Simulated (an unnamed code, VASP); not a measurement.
# Cross-check of SiTe2 between VASP and the unnamed code, part 2 of 2

One calculation is typed for both programs; each brings its own data sets. How far apart do they land? The cell is taken from a series of runs on this material, whose earlier steps may have relaxed, scaled, displaced or heated it; both programs get it as it stands.

VASP 6.6.1 and the unnamed code.

So far: Starting point; the unnamed code: zone-centre phonons, PBE.

## (3) VASP: zone-centre phonons, PBE

Level of this step: PBE; plane waves and PAW (Si, Te) (VASP).

The same cell, functional, mesh and smearing now go to VASP, with its own data sets.

Lines of VASP's logs that name or quote its potential files are left out.

Contents of INCAR:

```
SYSTEM = SiTe2
PREC = Accurate
ENCUT = 500
EDIFF = 1E-08
NELM = 120
ISMEAR = 1
SIGMA = 0.2
LREAL = .FALSE.
ALGO = Normal
GGA = PE
NBANDS = 14
LORBIT = 11
LWAVE = .FALSE.
LCHARG = .FALSE.
ISIF = 2
LDIPOL = .TRUE.
IDIPOL = 3
DIPOL = 0.5 0.5 0.323
LVHAR = .TRUE.
IBRION = 8
LASPH = .TRUE.
GGA_COMPAT = .FALSE.
NELMDL = -8
KPAR = 2
```

Contents of POSCAR:

```
SiTe2
1.0
    3.5780412400      0.0000000000      0.0000000000
   -1.7890206200      3.1296613557      0.0000000000
    0.0000000000      0.0000000000     31.0000000000
Si Te
1 2
Direct
    0.3349258720      0.6698517441      0.3225806452
    0.6658703973      0.3317407946      0.3837900700
    0.6658703973      0.3317407946      0.2613712204
```

Contents of KPOINTS:

```
Automatic mesh
0
Gamma
15 15 1
0 0 0
```

Potentials, in the order of the species: Si and Te (PBE family, release 64).

Launch:

```
$ mpirun -np 2 vasp_std
```

Numbers of over 12 decimals in the logs are rounded to 6 here.

The program printed:

```text
[banner, memory and clock lines left out]
running    2 mpi-ranks, on    1 nodes
 distrk:  each k-point on    1 cores,    2 groups
 distr:  one band on    1 cores,    1 groups

 POSCAR found type information on POSCAR SiTe
 POSCAR found :  2 types and       3 ions
 LDA part: xc-table for (Slater+PW92), standard interpolation
 POSCAR, INCAR and KPOINTS ok, starting setup
 FFT: planning ... GRIDC
 FFT: planning ... GRID_SOFT
 FFT: planning ... GRID
 WAVECAR not read
 entering main loop
       N       E                     dE             d eps       ncg     rms          rms(c)
DAV:   1     0.102058094445E+03    0.10206E+03   -0.42842E+03  1792   0.736E+02
DAV:   2    -0.121760449794E+01   -0.10328E+03   -0.95506E+02  2960   0.124E+02
DAV:   3    -0.106397166696E+02   -0.94221E+01   -0.92574E+01  2410   0.463E+01
DAV:   4    -0.109002054874E+02   -0.26049E+00   -0.25989E+00  2364   0.960E+00
DAV:   5    -0.109103911220E+02   -0.10186E-01   -0.10185E-01  2868   0.200E+00
DAV:   6    -0.109105268532E+02   -0.13573E-03   -0.13573E-03  2518   0.180E-01
DAV:   7    -0.109105319312E+02   -0.50781E-05   -0.50782E-05  2930   0.343E-02
DAV:   8    -0.109105320167E+02   -0.85495E-07   -0.85626E-07  2578   0.346E-03    0.845E+00
DAV:   9    -0.108321661143E+02    0.78366E-01   -0.97573E-02  2242   0.230E+00    0.468E+00
DAV:  10    -0.108213744848E+02    0.10792E-01   -0.45224E-02  2458   0.122E+00    0.656E-01
DAV:  11    -0.108210543802E+02    0.32010E-03   -0.35494E-03  2416   0.377E-01    0.290E-01
DAV:  12    -0.108207043487E+02    0.35003E-03   -0.58010E-04  2456   0.142E-01    0.994E-02
DAV:  13    -0.108206145640E+02    0.89785E-04   -0.87506E-05  2468   0.554E-02    0.197E-02
DAV:  14    -0.108206173202E+02   -0.27562E-05   -0.40995E-05  2374   0.298E-02    0.236E-02
[...]
DAV:  21    -0.108209134594E+02   -0.46107E-05   -0.73889E-08  2184   0.831E-04    0.288E-04
DAV:  22    -0.108209158498E+02   -0.23905E-05   -0.57517E-08  2250   0.701E-04    0.325E-04
DAV:  23    -0.108209176315E+02   -0.17817E-05   -0.28696E-08  2078   0.458E-04    0.203E-04
DAV:  24    -0.108209178568E+02   -0.22532E-06    0.61860E-11  1738   0.841E-05    0.874E-05
DAV:  25    -0.108209182943E+02   -0.43750E-06   -0.38213E-09  1606   0.180E-04    0.109E-04
DAV:  26    -0.108209183242E+02   -0.29908E-07    0.44594E-10  1710   0.497E-05    0.615E-05
DAV:  27    -0.108209183597E+02   -0.35456E-07    0.47277E-10  1362   0.386E-05    0.157E-05
DAV:  28    -0.108209183639E+02   -0.42203E-08    0.59146E-10  1604   0.157E-05
   1 F= -.10820918E+02 E0= -.10821090E+02  d E =0.516282E-03
 Linear response reoptimize wavefunctions to high precision
DAV:   1    -0.108209183653E+02   -0.14055E-08    0.60370E-10  1476   0.826E-06
DAV:   2    -0.108209183653E+02   -0.31832E-11    0.60772E-10  1658   0.374E-06
 Linear response DOF=           6
 Linear response progress:
  Degree of freedom:   1/  6
       N       E                     dE             d eps       ncg     rms          rms(c)
RMM:   1    -0.161121624786E-01   -0.16112E-01    0.46885E-03  7303   0.722E-01
RMM:   2    -0.145835845849E-01    0.15286E-02   -0.98211E-04  5022   0.174E-01    0.631E-02
RMM:   3    -0.145717358637E-01    0.11849E-04   -0.42843E-05  5003   0.407E-02    0.360E-02
RMM:   4    -0.145794168353E-01   -0.76810E-05   -0.15006E-05  5143   0.242E-02    0.434E-03
RMM:   5    -0.145725196338E-01    0.68972E-05   -0.84484E-07  5428   0.621E-03    0.169E-03
RMM:   6    -0.145676710044E-01    0.48486E-05   -0.75247E-08  5483   0.154E-03    0.532E-04
RMM:   7    -0.145678891491E-01   -0.21814E-06   -0.71513E-09  5526   0.546E-04    0.128E-04
RMM:   8    -0.145684555931E-01   -0.56644E-06   -0.13652E-09  5619   0.178E-04    0.306E-05
RMM:   9    -0.145683409809E-01    0.11461E-06    0.82786E-09  5654   0.621E-05    0.121E-05
RMM:  10    -0.145683041961E-01    0.36785E-07    0.36980E-09  5793   0.178E-05    0.260E-06
RMM:  11    -0.145683085803E-01   -0.43842E-08   -0.31479E-09  5469   0.848E-06    0.519E-07
 first order change of Fermi-energy  -0.31867E-04
 force on displaced ion       1 direction 1 :  -2.169   0.003   0.000
 Linear response progress:
  Degree of freedom:   2/  6
       N       E                     dE             d eps       ncg     rms          rms(c)
RMM:   1    -0.163929047764E-01   -0.16393E-01    0.43270E-03  4140   0.729E-01
RMM:   2    -0.147340599591E-01    0.16588E-02   -0.10437E-03  2861   0.178E-01    0.656E-02
RMM:   3    -0.147287516965E-01    0.53083E-05   -0.46865E-05  2838   0.421E-02    0.374E-02
RMM:   4    -0.147450893224E-01   -0.16338E-04   -0.16476E-05  2928   0.248E-02    0.451E-03
RMM:   5    -0.147383407270E-01    0.67486E-05   -0.94482E-07  3080   0.636E-03    0.177E-03
RMM:   6    -0.147329279207E-01    0.54128E-05   -0.85868E-08  3083   0.166E-03    0.581E-04
RMM:   7    -0.147331710460E-01   -0.24313E-06   -0.86880E-09  3134   0.591E-04    0.138E-04
RMM:   8    -0.147338152154E-01   -0.64417E-06    0.31850E-09  3143   0.195E-04    0.369E-05
RMM:   9    -0.147337236586E-01    0.91557E-07    0.97792E-09  3197   0.652E-05    0.146E-05
RMM:  10    -0.147336662506E-01    0.57408E-07    0.37183E-09  3239   0.213E-05    0.329E-06
RMM:  11    -0.147336743439E-01   -0.80933E-08   -0.14077E-09  3270   0.931E-06    0.112E-06
 first order change of Fermi-energy   0.34320E-01
[...]
RMM:  11    -0.298688868671E-01   -0.44358E-05   -0.56314E-07  3288   0.154E-03    0.225E-04
RMM:  12    -0.298715693886E-01   -0.26825E-05   -0.73396E-07  3370   0.133E-03    0.167E-04
RMM:  13    -0.298710034408E-01    0.56595E-06   -0.83122E-07  3460   0.548E-04    0.113E-04
[... 8 lines left out ...]
RMM:  22    -0.298691659814E-01   -0.12742E-07   -0.26116E-10  1883   0.109E-06    0.473E-07
RMM:  23    -0.298691824885E-01   -0.16507E-07   -0.13243E-10  2285   0.165E-06    0.316E-07
RMM:  24    -0.298691844291E-01   -0.19406E-08    0.61647E-11  1761   0.984E-07    0.206E-07
 first order change of Fermi-energy  -0.16591E-01
 force on displaced ion       1 direction 3 :   0.000   0.000   1.991
 Linear response progress:
  Degree of freedom:   4/  6
       N       E                     dE             d eps       ncg     rms          rms(c)
RMM:   1    -0.377515273198E-01   -0.37752E-01    0.26940E-02  7439   0.966E-01
RMM:   2    -0.373050054476E-01    0.44652E-03   -0.16119E-03  5115   0.253E-01    0.440E-02
RMM:   3    -0.373190212563E-01   -0.14016E-04   -0.94484E-05  5097   0.576E-02    0.334E-02
RMM:   4    -0.373134035466E-01    0.56177E-05   -0.89233E-06  5416   0.182E-02    0.198E-02
RMM:   5    -0.373117224120E-01    0.16811E-05   -0.31183E-06  5275   0.114E-02    0.229E-03
RMM:   6    -0.373087966756E-01    0.29257E-05   -0.10605E-06  5582   0.300E-03    0.161E-03
RMM:   7    -0.373060205290E-01    0.27761E-05   -0.36854E-07  5490   0.113E-03    0.653E-04
RMM:   8    -0.373037649592E-01    0.22556E-05   -0.12513E-07  5629   0.526E-04    0.125E-04
RMM:   9    -0.373041064156E-01   -0.34146E-06   -0.73903E-08  5842   0.140E-04    0.683E-05
RMM:  10    -0.373042440367E-01   -0.13762E-06    0.11815E-08  5716   0.555E-05    0.157E-05
RMM:  11    -0.373042550835E-01   -0.11047E-07   -0.35949E-09  5830   0.181E-05    0.259E-06
RMM:  12    -0.373042558295E-01   -0.74602E-09   -0.15642E-09  5774   0.632E-06    0.868E-07
 first order change of Fermi-energy  -0.98978E-04
 force on displaced ion       2 direction 1 :  -1.213  -0.004   0.008
 Linear response progress:
  Degree of freedom:   5/  6
       N       E                     dE             d eps       ncg     rms          rms(c)
RMM:   1    -0.380837814220E-01   -0.38084E-01    0.28116E-02  4245   0.973E-01
RMM:   2    -0.376764471336E-01    0.40733E-03   -0.16508E-03  2907   0.254E-01    0.453E-02
RMM:   3    -0.376965201567E-01   -0.20073E-04   -0.96490E-05  2890   0.582E-02    0.342E-02
RMM:   4    -0.376963003297E-01    0.21983E-06   -0.87860E-06  3090   0.188E-02    0.196E-02
RMM:   5    -0.377015272458E-01   -0.52269E-05   -0.97266E-07  2998   0.113E-02    0.262E-03
RMM:   6    -0.376995456354E-01    0.19816E-05   -0.17300E-06  3140   0.312E-03    0.178E-03
RMM:   7    -0.376963996020E-01    0.31460E-05    0.61139E-07  3104   0.123E-03    0.640E-04
RMM:   8    -0.376944112861E-01    0.19883E-05    0.87966E-08  3200   0.515E-04    0.122E-04
RMM:   9    -0.376947602937E-01   -0.34901E-06    0.67275E-09  3264   0.142E-04    0.675E-05
RMM:  10    -0.376948862422E-01   -0.12595E-06    0.27218E-08  3247   0.572E-05    0.162E-05
RMM:  11    -0.376949040621E-01   -0.17820E-07    0.26863E-08  3293   0.189E-05    0.296E-06
RMM:  12    -0.376949051143E-01   -0.10522E-08   -0.82765E-10  3293   0.711E-06    0.988E-07
 first order change of Fermi-energy  -0.17315E-01
 force on displaced ion       2 direction 2 :   0.000  -1.140  -0.075
 Linear response progress:
  Degree of freedom:   6/  6
       N       E                     dE             d eps       ncg     rms          rms(c)
RMM:   1    -0.895899799664E-01   -0.89590E-01    0.24835E-01  5182   0.159E+00
RMM:   2    -0.861030650459E-01    0.34869E-02   -0.44902E-03  3083   0.547E-01    0.325E-01
RMM:   3    -0.968884733228E-01   -0.10785E-01   -0.16952E-02  3615   0.378E-01    0.494E-01
[... 7 lines left out ...]
RMM:  11    -0.761689510174E-01   -0.26359E-04   -0.12332E-06  3151   0.269E-03    0.373E-04
RMM:  12    -0.761707452857E-01   -0.17943E-05   -0.19359E-07  3386   0.560E-04    0.281E-04
RMM:  13    -0.761745785593E-01   -0.38333E-05   -0.19435E-07  3391   0.106E-03    0.145E-04
RMM:  14    -0.761751414059E-01   -0.56285E-06   -0.95781E-08  3440   0.373E-04    0.953E-05
[...]
RMM:  19    -0.761712424824E-01    0.15096E-06   -0.81713E-08  3385   0.288E-05    0.631E-06
RMM:  20    -0.761711064962E-01    0.13599E-06   -0.10939E-08  3413   0.160E-05    0.670E-06
RMM:  21    -0.761710927837E-01    0.13712E-07   -0.29274E-09  3125   0.998E-06    0.260E-06
RMM:  22    -0.761711173045E-01   -0.24521E-07   -0.78598E-10  3017   0.490E-06    0.122E-06
RMM:  23    -0.761711698813E-01   -0.52577E-07   -0.19610E-10  2852   0.307E-06    0.848E-07
RMM:  24    -0.761712083902E-01   -0.38509E-07    0.11281E-09  2651   0.234E-06    0.106E-06
RMM:  25    -0.761712268967E-01   -0.18507E-07    0.10973E-09  2390   0.160E-06    0.553E-07
RMM:  26    -0.761712321634E-01   -0.52667E-08    0.11635E-10  1971   0.113E-06    0.325E-07
 first order change of Fermi-energy   0.66898E+00
 force on displaced ion       2 direction 3 :  -0.000  -0.075  -6.748
 Linear response finished
```

OUTCAR, selected parts (step 3):

```text
ion  position               nearest neighbor table
   1  0.335  0.670  0.323-   3 2.81   2 2.81   3 2.81   2 2.81   3 2.81   2 2.81
   2  0.666  0.332  0.384-   1 2.81   1 2.81   1 2.81
   3  0.666  0.332  0.261-   1 2.81   1 2.81   1 2.81

  LATTYP: Found a base centered orthorhombic cell.
 ALAT       =     3.5780412400
 B/A-ratio  =     1.7493713156
 C/A-ratio  =     8.6639582723

 Subroutine GETGRP returns: Found  4 space group operations
 (whereof  2 operations were pure point group operations)

The static configuration has the point symmetry C_1h.
 The point group associated with its full space group is C_2v.

 Found     64 irreducible k-points:

   k-points           NKPTS =     64   k-points in BZ     NKDIM =     64   number of bands    NBANDS=     14

   dimension x,y,z NGX =    28 NGY =   28 NGZ =  240
   dimension x,y,z NGXF=    56 NGYF=   56 NGZF=  480

   ENCUT  =  500.0 eV  36.75 Ry    6.06 a.u.   6.52  6.57 56.52*2*pi/ulx,y,z

   NELECT =      16.0000    total number of electrons

 k-points in reciprocal lattice and weights: Automatic mesh
   0.00000000  0.00000000  0.00000000       0.004
   0.06666667 -0.00000000  0.00000000       0.018
   0.13333333 -0.00000000  0.00000000       0.018
   0.20000000 -0.00000000  0.00000000       0.018
   0.26666667 -0.00000000  0.00000000       0.018
   0.33333333  0.00000000  0.00000000       0.018
   0.40000000  0.00000000  0.00000000       0.018
   0.46666667  0.00000000  0.00000000       0.018
   0.00000000  0.06666667  0.00000000       0.009
[...]
0.00000000  0.46666667  0.00000000       0.009
   0.06666667  0.46666667  0.00000000       0.009

 dipolmoment           0.000000      0.000000      0.000000 electrons x Angstroem

 average (electrostatic) potential at core
       1 -92.1053       2 -96.6875       3 -96.6875

  Total       -0.3257903     -0.2311505      0.0208200      0.0000000      0.0000000      0.0000000
  in kB       -1.5036415     -1.0668441      0.0960920      0.0000000      0.0000000      0.0000000
  external PRESSURE =      -0.8247979 kB  Pullay stress =       0.0000000 kB

  energy-cutoff  :      500.00
  volume of cell :      347.14
      direct lattice vectors                 reciprocal lattice vectors
     3.578041240  0.000000000  0.000000000     0.279482525  0.159761694  0.000000000
    -1.789020620  3.129661356  0.000000000     0.000000000  0.319523388  0.000000000
     0.000000000  0.000000000 31.000000000     0.000000000  0.000000000  0.032258065

 POSITION                                       TOTAL-FORCE (eV/Angst)
 -----------------------------------------------------------------------------------
     -0.00000      2.09641     10.00000        -0.000000      0.000539      0.000000
      1.78902      1.03824     11.89749         0.000000     -0.000270      0.006796
      1.78902      1.03824      8.10251         0.000000     -0.000270     -0.006796
 -----------------------------------------------------------------------------------
    total drift:                               -0.000000      0.000095      0.000004

 Eigenvectors and eigenvalues of the dynamical matrix
 ----------------------------------------------------

   1 f  =    4.676029 THz    29.380359 2PiTHz  155.975548 cm-1    19.338495 meV
             X         Y         Z           dx          dy          dz
     -0.000000  2.096409 10.000000    -0.000000   -0.000000    0.414323
      1.789021  1.038236 11.897492     0.000000   -0.003491   -0.643550
      1.789021  1.038236  8.102508     0.000000    0.003491   -0.643550

   2 f  =    4.578031 THz    28.764618 2PiTHz  152.706683 cm-1    18.933207 meV
             X         Y         Z           dx          dy          dz
     -0.000000  2.096409 10.000000    -0.949099   -0.000000   -0.000000
      1.789021  1.038236 11.897492     0.222724    0.000000    0.000000
      1.789021  1.038236  8.102508     0.222724    0.000000    0.000000

   3 f  =    4.533625 THz    28.485605 2PiTHz  151.225446 cm-1    18.749557 meV
             X         Y         Z           dx          dy          dz
     -0.000000  2.096409 10.000000    -0.000000    0.945072    0.000000
      1.789021  1.038236 11.897492     0.000000   -0.221842   -0.064848
      1.789021  1.038236  8.102508     0.000000   -0.221842    0.064848

   4 f  =    3.469187 THz    21.797546 2PiTHz  115.719629 cm-1    14.347399 meV
             X         Y         Z           dx          dy          dz
     -0.000000  2.096409 10.000000    -0.000000    0.086977    0.000000
      1.789021  1.038236 11.897492     0.000000   -0.020562    0.704127
      1.789021  1.038236  8.102508    -0.000000   -0.020562   -0.704127

   5 f  =    1.602520 THz    10.068930 2PiTHz   53.454312 cm-1     6.627487 meV
             X         Y         Z           dx          dy          dz
     -0.000000  2.096409 10.000000     0.000000    0.000000    0.000000
      1.789021  1.038236 11.897492     0.707107   -0.000000    0.000000
      1.789021  1.038236  8.102508    -0.707107    0.000000    0.000000

   6 f  =    1.527224 THz     9.595834 2PiTHz   50.942721 cm-1     6.316090 meV
             X         Y         Z           dx          dy          dz
     -0.000000  2.096409 10.000000    -0.000000    0.000000    0.001436
      1.789021  1.038236 11.897492    -0.000000   -0.707093    0.004298
      1.789021  1.038236  8.102508     0.000000    0.707093    0.004298

   7 f/i=    0.000548 THz     0.003442 2PiTHz    0.018275 cm-1     0.002266 meV
             X         Y         Z           dx          dy          dz
     -0.000000  2.096409 10.000000     0.314979   -0.000000   -0.000000
      1.789021  1.038236 11.897492     0.671114   -0.000000   -0.000000
      1.789021  1.038236  8.102508     0.671114   -0.000000    0.000000

   8 f/i=    0.001184 THz     0.007442 2PiTHz    0.039507 cm-1     0.004898 meV
             X         Y         Z           dx          dy          dz
     -0.000000  2.096409 10.000000    -0.000000   -0.315077    0.000000
      1.789021  1.038236 11.897492    -0.000000   -0.671091   -0.000138
      1.789021  1.038236  8.102508    -0.000000   -0.671091    0.000138

   9 f/i=    5.044499 THz    31.695519 2PiTHz  168.266361 cm-1    20.862361 meV
             X         Y         Z           dx          dy          dz
     -0.000000  2.096409 10.000000    -0.000000    0.000000   -0.910129
      1.789021  1.038236 11.897492    -0.000000   -0.002705   -0.292960
      1.789021  1.038236  8.102508    -0.000000    0.002705   -0.292960

 ELASTIC MODULI CONTR FROM IONIC RELAXATION (kBar)
 Direction    XX          YY          ZZ          XY          YZ          ZX
 --------------------------------------------------------------------------------
 XX         -50.8123      2.3809    -69.0824     -0.0000      0.0000     -0.0000
 YY           2.3809    -33.4719    -59.5086     -0.0000      0.0000     -0.0000
 ZZ         -69.0824    -59.5086   -211.9365     -0.0000      0.0000     -0.0000
 XY          -0.0000     -0.0000     -0.0000    -11.4920      0.0000      0.0000
 YZ           0.0000     -0.0000      0.0000      0.0000     -0.0812     -0.0000
 ZX          -0.0000     -0.0000     -0.0000      0.0000     -0.0000    -73.7842
 --------------------------------------------------------------------------------

 vacuum level on the upper side and lower side of the slab         2.656         2.656
```

Energies printed during the response cycles are not total energies of the cell.

## (4) Differences

Known differences besides the potentials themselves: the unnamed code cuts the interaction across the vacuum, VASP repeats the sheet with a dipole correction (LDIPOL); the data sets hold 36 valence electrons in the unnamed code (on its PAW soft_1 files) and 16 in VASP; the cutoff is 420 eV in the unnamed code and 500 eV in VASP. Total energies have different zeros and are not compared.

The two programs side by side:

```tsv
quantity	unnamed code	VASP	difference
frequency 1 of the sorted lists (cm⁻¹)	0.0	-168.3	+168.3
```

That frequency is where the two lists differ most. Here are all the zone-centre modes by rising frequency (cm⁻¹; imaginary ones negative). Three are rigid translations and should lie at zero:

```tsv
program	modes
unnamed code	0.0, 0.0, 0.0, 49.0, 50.4, 115.1, 146.5, 149.8, 151.3
VASP	-168.3, 0.0, 0.0, 50.9, 53.5, 115.7, 151.2, 152.7, 156.0
```

Not compared: the zone-centre modes one by one (VASP has an acoustic mode far from zero). Where the cell holds vacuum, a pressure given here is an average over it and none of the material.

## (5) Summary of results

| Quantity | Value |
| --- | --- |
| difference in frequency 1 of the sorted lists (zone-centre phonons, PBE) | 168 cm⁻¹ |

In words: The difference in frequency 1 of the sorted lists is 168 cm⁻¹ (zone-centre phonons, PBE). The data sets hold unlike numbers of valence electrons (36 in the unnamed code and 16 in VASP), so part of the differences may come from the potentials. What causes the difference of the zone-centre phonons, PBE pair stays open here. 1 further pair of this series is not shown here. How closely two codes agree says nothing of how well the functional describes the real material.

## Rerun: the dipole correction in a response run

The input of VASP's phonon run in step 3 combines linear response (IBRION = 8) with the dipole correction (LDIPOL). VASP doesn't warn of that, but in this version the combination can spoil the modes that move atoms along the normal. The modes show it: a free slab can be moved in any direction at no cost, so three of them must be zero, yet only two lie within 10 cm⁻¹ of zero.

The rerun leaves the dipole correction out. Changes to INCAR:

```diff
-LDIPOL = .TRUE.
-IDIPOL = 3
-DIPOL = 0.5 0.5 0.323
-LVHAR = .TRUE.
-KPAR = 2
+KPAR = 8
```

KPAR shares the k points among the ranks. Before and after:

| run | LDIPOL |
| --- | --- |
| first run | on |
| rerun | off |
| finite displacements | on |

The modes in cm⁻¹, with imaginary ones negative and each column sorted, so that a row need not be the same vibration throughout:

| no. | first run | rerun | finite displacements | unnamed code, unchanged |
| --- | --- | --- | --- | --- |
| 1 | -168.3 | -0.1 | -0.1 | 0.0 |
| 2 | 0.0 | 0.0 | 0.0 | 0.0 |
| 3 | 0.0 | 0.0 | 0.0 | 0.0 |
| 4 | 50.9 | 50.9 | 49.3 | 49.0 |
| 5 | 53.5 | 53.4 | 50.8 | 50.4 |
| 6 | 115.7 | 115.7 | 115.8 | 115.1 |
| 7 | 151.2 | 149.8 | 148.8 | 146.5 |
| 8 | 152.7 | 151.2 | 151.3 | 149.8 |
| 9 | 156.0 | 152.7 | 152.8 | 151.3 |

Finite displacements (IBRION = 6) are an independent check, and do work with the dipole correction. Row by row, the rerun and that check differ by at most 2.7 cm⁻¹. The first run was on 2 MPI ranks of AMD EPYC 9R45 (Zen 5), shared host. The new runs used another build of VASP 6.6.1, on 8 MPI ranks of AMD EPYC (Zen 3) in a virtual machine, shared host.

Row by row, the first run and the rerun differ most at no. 1 (-168.3 against -0.1 cm⁻¹). Row by row, the rerun and the unnamed code differ by at most 3.3 cm⁻¹. The new values replace the first ones. The other numbers above are still those of the first settings.

[Lines on the potential files, build, host, timing and source positions are cut from VASP's logs without a mark.]

[Logs are printed without paths, hosts, clocks, repeated set-up lines and the standing remarks that a program may print on its own settings, such as how far it seeks lower states.]

[Hosts, paths, dates, database ids (printed as entryN), source tags and the programs' standing remarks are cut or masked in the printed files.]

[VASP runs that did not converge can be left out without a line of their own.]
